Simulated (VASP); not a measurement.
# ZrFe5Co14 in VASP: notebook

ZrFe5Co14 is run at these levels: PBE; tasks: single point.

Program: VASP 6.6.1. These are calculated values, not measurements. Logs are shortened: lines on timing, memory, paths and dates and some standing lists are left out, and cuts for length are marked.

### 1 The cell of the first run

The cell holds a disordered packing, 20 atoms: a = 6.049 Å, b = 6.486 Å, c = 6.075 Å, α = 90.43°, β = 94.19°, γ = 91.07°.

### 2 Single point, PBE

The input, INCAR:

```
PREC = Accurate
ENCUT = 520
EDIFF = 1E-7
ISMEAR = -1
SIGMA = 0.2249
LREAL = Auto
LASPH = True
NELM = 60
ALGO = Normal
ISIF = 2
LWAVE = False
LCHARG = False
GGA = PE
NBANDS = 105
ISYM = 0
```

The input, KPOINTS:

```
Automatic mesh
0
Gamma
  1 1 1
  0.25 0.25 0.25
```

The input, POSCAR:

```
ZrFe5Co14
1.0
    6.0449880000     -0.0587590000     -0.2216450000
   -0.0587590000      6.4854100000     -0.0245630000
   -0.2216450000     -0.0245630000      6.0708720000
Co Fe Zr
14 5 1
Direct
    0.6833574632      0.1295936946      0.0679819925
    0.9786273507      0.6130853552      0.7711895548
    0.8611347309      0.9543659544      0.4199441692
    0.4287019586      0.3687426553      0.2532754885
    0.8285346361      0.5061336287      0.3909225429
    0.5968528703      0.4837353966      0.9645768264
    0.2295942132      0.7804915377      0.6510156404
    0.4885065855      0.7582874399      0.2666932949
    0.5184975728      0.8726814507      0.8758542544
    0.8871111276      0.7331927430      0.0992869161
    0.7257109710      0.2044698936      0.6752449405
   -0.0278953816      0.9501001928      0.8602937830
    0.4934877696      0.0735031604      0.4396565361
    0.5163562785      0.5838858443      0.5818717271
    0.2273356401      0.9813960969      0.1538918693
    0.3406092931      0.1788252546      0.9211103169
    0.2801238840      0.6475642433      0.9773569890
    1.0324261208      0.3475832863      0.0444894532
    0.1694740908      0.6055590582      0.3218110071
    0.1335812542      0.2186826684      0.5337973061
```

Potentials or basis: VASP PAW PBE potentials, release 64 (Co, Fe, Zr_sv).

On the command line:

```sh
$ cat potpaw_PBE.64/Co/POTCAR potpaw_PBE.64/Fe/POTCAR potpaw_PBE.64/Zr_sv/POTCAR > POTCAR
$ mpirun -np 1 vasp_std > vasp.out
```

OUTCAR:

```text
PREC = Accurate
   ENCUT = 520
   EDIFF = 1E-7
   ISMEAR = -1
   LREAL = Auto
   LASPH = True
   NELM = 60
   ISIF = 2
   GGA = PE
   ISYM = 0

 ion  position               nearest neighbor table
   1  0.683  0.130  0.068-   9 2.21  16 2.23   6 2.44  11 2.47   4 2.52  12 2.52  18 2.53   3 2.60
                            13 2.63  10 2.87   8 2.97  15 2.99
   2  0.979  0.613  0.771-   7 2.03  17 2.14  10 2.25  12 2.25  18 2.41   5 2.51   6 2.79  14 2.95
                            19 3.04  11 3.07  20 3.12
   3  0.861  0.954  0.420-  13 2.38  20 2.42  10 2.43  11 2.43   1 2.60   8 2.67  12 2.71   7 2.81
                            15 2.84   5 2.91  19 3.04
   4  0.429  0.369  0.253-   6 2.22  13 2.26  19 2.27  16 2.38  14 2.45   1 2.52   8 2.55  17 2.60
                            18 2.63   5 2.64  20 2.73  15 2.81
   5  0.829  0.506  0.391-  19 2.22  14 2.35  10 2.35   2 2.51   4 2.64  11 2.71   8 2.72  18 2.72
                            20 2.75   6 2.85   3 2.91
   6  0.597  0.484  0.965-  17 2.21   4 2.22  14 2.44   1 2.44  10 2.46  16 2.49   9 2.63   8 2.67
                            11 2.68   2 2.79  18 2.80   5 2.85
   7  0.230  0.780  0.651-   2 2.03  17 2.17   9 2.21  14 2.23  19 2.29  12 2.36   3 2.81  13 2.83
                             8 2.91  20 2.99  16 3.09
   8  0.489  0.758  0.267-  17 2.19  19 2.20  14 2.23  15 2.24  13 2.29   9 2.51   4 2.55   3 2.67
                             6 2.67  10 2.69   5 2.72   7 2.91   1 2.97
   9  0.518  0.873  0.876-  17 2.16   1 2.21   7 2.21  16 2.30   8 2.51  14 2.58   6 2.63  15 2.63
                            10 2.70  12 2.79  11 2.80  13 2.96
  10  0.887  0.733  0.099-  12 2.11   2 2.25  19 2.27   5 2.35   3 2.43   6 2.46  15 2.59  17 2.61
                             8 2.69  18 2.69   9 2.70   1 2.87
  11  0.726  0.204  0.675-  13 2.09   3 2.43  12 2.47   1 2.47  20 2.67   6 2.68   5 2.71   9 2.80
                            14 2.83  16 2.86  18 2.94   2 3.07
  12  0.972  0.950  0.860-  10 2.11   2 2.25  15 2.28   7 2.36  11 2.47   1 2.52  16 2.66   3 2.71
                             9 2.79  17 2.79  18 2.81  20 2.86
  13  0.493  0.074  0.440-  11 2.09   4 2.26   8 2.29  15 2.35   3 2.38  20 2.49   1 2.63   7 2.83
                             9 2.96
  14  0.516  0.584  0.582-   8 2.23   7 2.23   5 2.35   6 2.44   4 2.45  19 2.54   9 2.58  11 2.83
                            17 2.91   2 2.95  20 3.28
  15  0.227  0.981  0.154-  16 2.06   8 2.24  12 2.28  13 2.35  17 2.45  10 2.59   9 2.63  19 2.68
                            18 2.74   4 2.81   3 2.84  20 2.86   1 2.99
  16  0.341  0.179  0.921-  15 2.06   1 2.23   9 2.30  18 2.35   4 2.38   6 2.49  20 2.60  12 2.66
                            11 2.86   7 3.09  17 3.09
  17  0.280  0.648  0.977-   2 2.14   9 2.16   7 2.17   8 2.19   6 2.21  19 2.26  15 2.45  18 2.49
                             4 2.60  10 2.61  12 2.79  14 2.91  16 3.09
  18  0.032  0.348  0.044-  16 2.35   2 2.41  19 2.46  17 2.49   1 2.53   4 2.63  10 2.69   5 2.72
                            15 2.74   6 2.80  12 2.81  11 2.94  20 3.11  20 3.31
  19  0.169  0.606  0.322-   8 2.20   5 2.22  17 2.26  10 2.27   4 2.27   7 2.29  18 2.46  14 2.54
                            15 2.68  20 2.84   2 3.04   3 3.04
  20  0.134  0.219  0.534-   3 2.42  13 2.49  16 2.60  11 2.67   4 2.73   5 2.75  19 2.84  15 2.86
[... 130 lines left out ...]
     AMIX     =   0.40;   BMIX     =  1.00
     AMIX_MAG =   1.60;   BMIX_MAG =  1.00
  volume/ion in A,a.u.               =      11.88        80.19
  Fermi-wavevector in a.u.,A,eV,Ry     =   1.486721  2.809495 30.073493  2.210339
  Thomas-Fermi vector in A             =   2.599972
   LORBIT       =      0    0 simple, 1 ext, 2 COOP (PROOUT), +10 PAW based schemes
   GGA     = PE    functional components
   LHFCALC =     F    Hartree Fock is set to
   AEXX    =    0.0000 exact exchange contribution
   IVDW    =     0    specifies the selected vdW correction
   LEPSILON=     F    determine dielectric tensor
   LRPA    =     F    only Hartree local field effects (RPA)
 non-spin polarized calculation
  energy-cutoff  :      520.00
  volume of cell :      237.66
 maximum number of plane-waves:      6394
 NGX is ok and might be reduce to    48
   NGX = 23   NGY = 25   NGZ = 23

 number of electron     178.0000011 magnetization

 Free energy of the ion-electron system (eV)
  ---------------------------------------------------
  ext. energy  EPLUGINS =         0.00000000
  ---------------------------------------------------
  free energy    TOTEN  =      -140.26994990 eV

  energy without entropy =     -133.44346645  energy(sigma->0) =     -136.85670817

 E-fermi :   8.7014     XC(G=0): -12.8853

 val. band max:        8.6916528345   @ k =   0.2500   0.2500   0.2500
 cond. band min:       8.7452797730   @ k =   0.2500   0.2500   0.2500
 fundamental gap:      0.0536269385
 Fermi energy:         8.7013826499

 k-point     1 :       0.2500    0.2500    0.2500
  band No.  band energies     occupation
      1     -39.7838      2.00000
      2     -17.9161      2.00000
      3     -17.9000      2.00000
      4     -17.8785      2.00000
      5       1.0974      2.00000
      6       2.6646      2.00000
[... 93 lines left out ...]
    100       9.1847      0.20887
    101       9.1955      0.20001
 [bands above 101 left out]

------------------------ aborting loop because EDIFF is reached ----------------------------------------

  FORCE on cell =-STRESS in cart. coord.  units (eV):
  Direction    XX          YY          ZZ          XY          YZ          ZX
  --------------------------------------------------------------------------------------
  -------------------------------------------------------------------------------------
  Total       12.2888951      0.0953685      9.5263265      5.5587911     -2.7301825      1.3626390
  in kB       82.8452015      0.6429238     64.2214316     37.4744162    -18.4054397      9.1861884
  external PRESSURE =      49.2365190 kB  Pullay stress =       0.0000000 kB

 VOLUME and BASIS-vectors are now :
 -----------------------------------------------------------------------------
  energy-cutoff  :      520.00
  volume of cell :      237.66
      direct lattice vectors                 reciprocal lattice vectors
     6.044988000 -0.058759000 -0.221645000     0.165663105  0.001523869  0.006054456
    -0.058759000  6.485410000 -0.024563000     0.001523869  0.154208637  0.000679570
    -0.221645000 -0.024563000  6.070872000     0.006054456  0.000679570  0.164944778

 POSITION                                       TOTAL-FORCE (eV/Angst)
 -----------------------------------------------------------------------------------
      4.10821      0.79865      0.25806         1.861680      0.322990      1.741038
      5.70884      3.89966      4.44983        -4.502676     -3.328985     -1.593050
      5.05639      6.12854      2.33512         0.315174     -1.596046      0.189884
      2.51369      2.36004      1.43353        -0.280564     -0.247394      0.231294
      4.89210      3.22420      2.17717        -1.224479     -0.684109      0.187379
      3.36575      3.07846      5.71165         2.211815     -0.221178     -0.753795
[... 12 lines left out ...]
      0.91756      3.90944      1.90124        -0.805850     -0.039823      1.056709
      0.67633      1.39729      3.20564        -0.231789      1.293281      0.125978
 -----------------------------------------------------------------------------------
    total drift:                               -0.002562      0.001391      0.001605

  FREE ENERGIE OF THE ION-ELECTRON SYSTEM (eV)
  ---------------------------------------------------
  free  energy   TOTEN  =      -140.2699498976 eV

  energy  without entropy=     -133.4434664491  energy(sigma->0) =     -136.85670817
```

stdout:

```text
POSCAR found type information on POSCAR CoFeZr
 POSCAR found :  3 types and      20 ions
 scaLAPACK will be used
 LDA part: xc-table for (Slater+PW92), standard interpolation
 POSCAR, INCAR and KPOINTS ok, starting setup
 FFT: planning ... GRIDC
[... 16 lines left out ...]
|     the parameter NBANDS in file INCAR to ensure that the highest band      |
|     is unoccupied at all k-points. It is always recommended to include      |
|     a few unoccupied bands to accelerate the convergence of                 |
|     molecular-dynamics runs (even for insulators or semiconductors),        |
|     since the presence of unoccupied bands improves wavefunction            |
|     prediction and helps to suppress 'band-crossings'.                      |
|                                                                             |
 -----------------------------------------------------------------------------
```

Run time: 3.6 min. Hardware: 1 thread of AMD EPYC 7R43 (Zen 3), shared host; peak memory 0.31 GiB.

What came out:

```yaml
Free_energy: -140.2699 eV
Pressure: 4.9 GPa
Largest_force: 5.822 eV/Å
```

Forces in eV/Å, atoms in the order of the input:
```
Co   1.862  0.323  1.741
Co  -4.503 -3.329 -1.593
Co   0.315 -1.596  0.190
Co  -0.281 -0.247  0.231
Co  -1.224 -0.684  0.187
Co   2.212 -0.221 -0.754
Co   0.509  3.296 -3.380
Co   3.245  0.565  0.075
Co   2.543  0.079 -0.815
Co  -1.439 -0.460  1.283
Co   0.246  1.534  1.594
Co  -0.509  3.262 -1.612
Co   0.128 -1.030 -0.025
Co   0.573 -1.325  1.177
Fe  -1.297 -0.408  1.471
Fe  -0.012  0.947 -1.604
Fe  -0.698 -1.737  0.583
Fe  -0.634 -0.221  0.067
Fe  -0.806 -0.040  1.057
Zr  -0.232  1.293  0.126
```

Levels at points of the mesh, in eV from the Fermi level:
```
           k point  band 85  band 86  band 87  band 88  band 89  band 90  band 91  band 92  band 93  band 94
(0.25, 0.25, 0.25)    -0.23    -0.14    -0.12    -0.06    -0.01     0.04     0.05     0.09     0.16     0.18
```

Caveat: the k points lie up to 1.04 Å⁻¹ apart; the atoms stand as in a frame of molecular dynamics; the run has no spin polarisation.

(Part 1 of 2 ends here.)

A closer look at the VASP input:

The output of the VASP run above holds a warning:

```
Your highest band is occupied at some k-points! Unless you are
performing a calculation for an insulator or semiconductor, without
unoccupied bands, you have included TOO FEW BANDS!! Please increase
the parameter NBANDS in file INCAR to ensure that the highest band
is unoccupied at all k-points. It is always recommended to include
a few unoccupied bands to accelerate the convergence of
molecular-dynamics runs (even for insulators or semiconductors),
since the presence of unoccupied bands improves wavefunction
prediction and helps to suppress 'band-crossings'.
```

With 105 bands the highest one wasn't always empty. A run without an empty band can't tell whether further states should be occupied, and if they should, its results are off.

So the calculation was run again with this line in the INCAR, all else as before:

```
NBANDS = 147
```

The warning no longer appears.

|  | first run | second run |
| --- | --- | --- |
| energy per atom, σ → 0 (eV) | -6.8428 | -6.8417 |
| pressure (GPa) | 4.92 | 4.98 |
| largest force on an atom, counting any that are held fixed (eV/Å) | 5.822 | 5.823 |

Here the values hardly move, which could only be known by checking.

Both runs used VASP 6.6.1, the later one in a build with local bug fixes. The second took 239 s on one core of an Intel Xeon Platinum 8259CL, on a shared host.
